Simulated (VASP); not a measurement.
# TiRuC2: structure and properties in VASP, part 2 of 2

Aim: relax TiRuC2, then compute properties on the relaxed cell. The cell is invented: it takes the structure of a Materials Project entry for ZrTiC2 (space group 166 there), with some of its atoms replaced by other elements, volume scaled by an estimate. It may not be a known or stable phase. Left out of this account: at least 1 further run (relaxation: not told here). The atoms of the start are displaced at random from the sites of a R-3m cell.

VASP 6.6.1, plane waves and PAW; the level of theory is named at each step.

So far. Step 4 (Density, ELF and potential (PBEsol + D4)): In this run the pressure is -0.05 GPa, small enough to go on; single stress components reach 0.06 GPa. Step 5 (Bands along the symmetry lines (PBEsol + D4)): There is no gap at this level. The relaxed cell has a = 3.072, c = 14.100 Å (conventional setting).

## 6. Total and projected DOS (PBEsol + D4) (continued)

The density of states has structure finer than the step of the table below, so its rows give means over 0.5 eV, whole bins alone (the curve runs from -12.0 to 5.49 eV). Peaks (eV: height): total -5.10: 6.82, -4.61: 5.54, 1.93: 4.68, 2.90: 8.00; Ti d -4.05: 0.792, 1.93: 2.69, 2.90: 5.41; Ru d -5.42: 1.90, -5.10: 2.68, -4.61: 1.49, -0.33: 2.35; C p -5.42: 0.942, -5.10: 1.30, -4.61: 1.14, -4.13: 0.918; Ru p -10.91: 0.151, -5.10: 0.149, -4.61: 0.197, -4.05: 0.0933.

States under -12.0 eV and over 5.5 eV are left out. The density of states by energy, zero at the Fermi level; means over each step; 7 of 9 lines; values in states/eV/cell:

```csv
energy (eV),total,Ti d,Ru d,C p,Ru p,Ti p,C s
-11.5,2.11,0.0686,0.277,0.0124,0.0429,0.0463,0.855
-11.0,2.67,0.116,0.258,0.0133,0.0988,0.0643,1.14
-10.5,0.935,0.0268,0.0570,0.00531,0.0459,0.0337,0.412
-10.0,0.0850,0.00140,0.00426,5.3e-4,0.00424,0.00384,0.0389
-9.5,7.9e-4,0,1.4e-5,0,3.8e-5,3.3e-5,3.8e-4
-9.0,0,0,0,0,0,0,0
-8.5,0,0,0,0,0,0,0
-8.0,0.00753,4.2e-4,0.00157,0.00136,3.3e-5,3.0e-5,1.0e-4
-7.5,0.330,0.0184,0.0731,0.0596,0.00266,0.00232,0.00505
-7.0,0.907,0.0470,0.229,0.167,0.0122,0.00964,0.0137
-6.5,2.22,0.0930,0.665,0.426,0.0385,0.0280,0.0250
-6.0,1.25,0.0669,0.365,0.253,0.0238,0.0333,0.0128
-5.5,3.80,0.231,1.41,0.761,0.0752,0.104,0.0340
-5.0,3.83,0.243,1.45,0.736,0.0890,0.124,0.0313
-4.5,3.25,0.407,0.872,0.670,0.109,0.0926,0.0328
-4.0,3.24,0.632,0.820,0.668,0.0728,0.0446,0.0295
-3.5,1.93,0.410,0.464,0.412,0.0475,0.0211,0.0112
-3.0,1.73,0.379,0.431,0.381,0.0411,0.0154,0.00726
-2.5,1.15,0.238,0.301,0.254,0.0285,0.0126,0.00369
-2.0,0.854,0.151,0.317,0.152,0.0163,0.00953,0.00373
-1.5,1.50,0.225,0.633,0.245,0.0256,0.0181,0.00857
-1.0,2.26,0.192,1.15,0.356,0.0396,0.0311,0.0181
-0.5,2.31,0.335,1.37,0.238,0.0252,0.0162,0.00762
0.0,2.49,0.345,1.50,0.251,0.0321,0.0116,0.0101
0.5,2.08,0.451,0.819,0.349,0.0378,0.0192,0.0144
1.0,1.33,0.493,0.355,0.193,0.0169,0.0108,0.0122
1.5,2.53,1.27,0.504,0.276,0.0159,0.0129,0.0345
2.0,3.51,1.90,0.670,0.367,0.0208,0.0220,0.0293
2.5,2.54,1.54,0.326,0.274,0.0114,0.0182,0.0230
3.0,4.87,3.05,0.432,0.623,0.0293,0.0359,0.0334
3.5,1.95,0.637,0.458,0.379,0.0174,0.0393,0.0443
4.0,1.65,0.396,0.505,0.307,0.0171,0.0346,0.0820
4.5,1.81,0.431,0.613,0.288,0.0176,0.0354,0.122
5.0,1.54,0.517,0.405,0.221,0.0201,0.0254,0.101
```

Force by atom:

```csv
atom,x (eV/Å),y (eV/Å),z (eV/Å),size
Ru1,0.0000,0.0000,0.0123,0.0123
Ti2,0.0000,0.0000,0.0081,0.0081
C3,0.0000,0.0000,-0.0935,0.0935
C4,0.0000,0.0000,0.0730,0.0730
```

The finer mesh and the other smearing move the Fermi level by +0.01 eV from the 7×7×7 run, a small shift, which tests the Fermi level alone. Of the states within 0.3 eV of the Fermi level, the largest shares in the PAW spheres are Ru d 60 %, Ti d 14 % and C p 10 %. The rest lies in smaller channels or between the spheres.

## 7. Band structure (TB-mBJ)

This step: TB-mBJ; plane waves and PAW (Ru_pv, Ti_sv, C); invented cell (VASP 6.6.1).

The mesh alone shows little of the dispersion and can miss band extrema, so KPOINTS_OPT adds a path through the symmetry points after the self-consistent cycle. TB-mBJ is a local potential fitted to gaps: it costs far less than a hybrid but gives no energy.

Contents of INCAR:

```
SYSTEM = TiRuC2
PREC = Accurate
ENCUT = 520
EDIFF = 1E-06
NELM = 150
ISMEAR = 0
SIGMA = 0.05
LREAL = .FALSE.
ALGO = Normal
METAGGA = MBJ
LASPH = .TRUE.
NBANDS = 31
LORBIT = 11
LWAVE = .FALSE.
LCHARG = .FALSE.
KPAR = 2
```

Contents of POSCAR:

```
TiRuC2
1.0
    1.5361499698      0.8868965974      4.6999418066
   -1.5361499698      0.8868965974      4.6999418066
    0.0000000000     -1.7737931947      4.6999418066
Ru Ti C
1 1 2
Direct
    0.9997592224      0.9997592224      0.9997592224
    0.4999985729      0.4999985729      0.4999985729
    0.7492614186      0.7492614186      0.7492614186
    0.2514237731      0.2514237731      0.2514237731
```

Contents of KPOINTS:

```
Automatic mesh
0
Gamma
7 7 7
0 0 0
```

Contents of KPOINTS_OPT:

```
Line mode
16
Line-mode
Reciprocal
  0.00000000   0.00000000   0.00000000 GAMMA
  0.50000000   0.00000000   0.00000000 L

  0.50000000   0.00000000   0.00000000 L
  0.50000000   0.19040607  -0.19040607 B1

  0.80959393   0.50000000   0.19040607 B
  0.50000000   0.50000000   0.50000000 Z

  0.50000000   0.50000000   0.50000000 Z
  0.00000000   0.00000000   0.00000000 GAMMA

  0.00000000   0.00000000   0.00000000 GAMMA
  0.34520303   0.00000000  -0.34520303 X

  0.65479697   0.34520303   0.00000000 Q
  0.50000000   0.50000000   0.00000000 F

  0.50000000   0.50000000   0.00000000 F
  0.65479697   0.65479697   0.19040607 P1

  0.65479697   0.65479697   0.19040607 P1
  0.50000000   0.50000000   0.50000000 Z

  0.50000000   0.00000000   0.00000000 L
  0.80959393   0.34520303   0.34520303 P
```

Potentials, in the order of the species: Ru_pv, Ti_sv and C (PBE family, release 64).

Run with:

```console
> mpirun -np 2 vasp_std
```

The job ended after 7.2 min (2 MPI ranks of Intel Xeon Platinum 8488C (Sapphire Rapids), shared host).

The run ended with an error.

VASP's message: “EDDAV: Call to ZHEGV failed. Returncode = 7 1 8”. No number of this run is used.

## 8. Core-level energies (PBEsol + D4)

This step: PBEsol with D4; plane waves and PAW (Ru_pv, Ti_sv, C); invented cell (VASP 6.6.1).

Core levels shift with the potential at each site, so they tell like atoms on unlike sites apart.

Contents of INCAR:

```
SYSTEM = TiRuC2
PREC = Accurate
ENCUT = 520
EDIFF = 1E-06
NELM = 100
ISMEAR = 0
SIGMA = 0.05
LREAL = .FALSE.
ALGO = Normal
GGA = PS
IVDW = 13
NBANDS = 23
LASPH = .TRUE.
LORBIT = 11
LWAVE = .FALSE.
LCHARG = .FALSE.
KPAR = 2
ICORELEVEL = 1
```

POSCAR is that of step 7.

KPOINTS is that of step 7.

Run with:

```console
> mpirun -np 2 vasp_std
```

It took 38 s on 2 MPI ranks; peak memory 0.51 GiB.

These are scalar-relativistic Kohn-Sham levels of the ground state, with no core hole, so they are not binding energies.

Numbers from this step:

| Property | Result |
| --- | --- |
| SCF cycles | 15 |
| bands | 23 |
| irreducible k-points | 44 |
| free energy (TOTEN) | -38.89 eV |
| Fermi energy | 11.47 eV |
| pressure | -0.002697 GPa |

Kohn-Sham core levels. Core levels, by row:

```csv
atom,shell,level below the Fermi level (eV)
Ru1,1s,21930
Ru1,2s,3151
Ru1,2p,2821
Ru1,3s,552.6
Ru1,3p,444.4
Ru1,3d,270.4
Ru1,4s,73.36
Ti2,1s,4863
Ti2,2s,531.7
Ti2,2p,439
C3,1s,266.1
C4,1s,266.1
```

Atoms of one element give levels within 0.1 eV of each other.

## 9. Field gradients at the nuclei (PBEsol + D4)

Field gradients probe how far the charge around each nucleus departs from cubic symmetry; LASPH keeps the non-spherical terms inside the spheres.

Changes to INCAR since step 8:

```diff
@@ -3,3 +3,3 @@
 ENCUT = 520
-EDIFF = 1E-06
+EDIFF = 1E-07
 NELM = 100
@@ -17,2 +17,2 @@
 KPAR = 2
-ICORELEVEL = 1
+LEFG = .TRUE.
```

POSCAR is that of step 8.

KPOINTS is that of step 8.

Run with:

```console
> mpirun -np 2 vasp_std
```

Run time: 43 s. Hardware: 2 MPI ranks; peak memory 0.51 GiB; 84 s of CPU time.

This step gave:

```
SCF cycles : 17
pressure   : 0.009756 GPa
```

Electric field gradients, by row:

```csv
atom,Vxx (V/Å²),Vyy (V/Å²),Vzz (V/Å²),asymmetry
Ru1,-3.861,-3.861,7.723,0
Ti2,-16.82,-16.82,33.64,0
C3,-0.478,-0.478,0.957,0
C4,-0.469,-0.469,0.938,0
```

The largest gradient, 33.64 V/Å², sits on Ti2; times the quadrupole moment of a nucleus that has one, it gives the coupling that NMR and NQR see.

## 10. What came out

* relaxed volume: 9.605 Å³/atom
* relaxed conventional cell a, b, c: 3.072, 3.072, 14.100 Å; angles 90.0, 90.0, 120.0°
* space group after relaxing, within 0.02 Å (lengths above averaged to it): R-3m (No. 166)
* band gap: none, a metal
* DOS at the Fermi level: 1.85 states/eV/cell
* shallowest level of the frozen cores: Ru1 4s, 73.4 eV deep
* largest field gradient Vzz: 33.64 V/Å² on Ti2

With PBEsol + D4, TiRuC2 relaxes to 9.605 Å³/atom in space group R-3m and comes out as a metal. Not obtained: band structure (TB-mBJ), because the run crashed. Bands along the symmetry lines (PBEsol + D4): Of the bands kept, 2 cross the Fermi level on this path. Spin-orbit coupling is left out; it would split some degenerate bands. The k-sampling is coarse for a metal, so the Fermi level, pressures and the shape of the cell carry errors. No search among competing phases was made. All values are for a static lattice at zero temperature.

## Mending the failed run

The band run in step 7 stopped with an error:

```text
|     EDDAV: Call to ZHEGV failed. Returncode = 7 1 8                         |
```

The new tries, beside the failed run:

| run | outcome | wall time |
| --- | --- | --- |
| first run | stopped with an error | 7.2 min |
| the same settings | not converged after 150 cycles | 7.5 min |
| gentler mixing of the density and more electronic steps | converged after 49 cycles | 2.6 min |

The first run was on 2 MPI ranks of Intel Xeon Platinum 8488C (Sapphire Rapids), shared host. The new runs used another build of VASP 6.6.1, on 4 MPI ranks of AMD EPYC (Zen 4) in a virtual machine, shared host. The input that worked differs from the first in these lines:

```diff
-NELM = 150
+NELM = 400
-KPAR = 2
+KPAR = 4
+AMIN = 0.01
+AMIX = 0.1
+BMIX = 1
```

KPAR shares the k points among the ranks. Started by `mpirun -np 4 vasp_std`, it ends with:

```text
DAV:  47     0.261057483089E+03   -0.34985E-04   -0.32411E-08  1406   0.133E-03    0.210E-03
DAV:  48     0.261057475918E+03   -0.71701E-05   -0.90039E-09  1406   0.657E-04    0.228E-03
DAV:  49     0.261057476770E+03    0.85127E-06   -0.14847E-09  1406   0.292E-04
   1 F= 0.26105748E+03 E0= 0.26105955E+03  d E =-.414327E-02
```

Among its results: no gap.

[Lines on the potential files, build, host, timing and source positions are cut from VASP's logs without a mark.]

[Logs are printed without paths, hosts, clocks, repeated set-up lines and the standing remarks that a program may print on its own settings, such as how far it seeks lower states.]

[Hosts, paths, dates, database ids (printed as entryN), source tags and the programs' standing remarks are cut or masked in the printed files.]

[In band tables of VASP the shares of atoms and orbitals are scaled to a sum of 1 inside the atoms' spheres.]
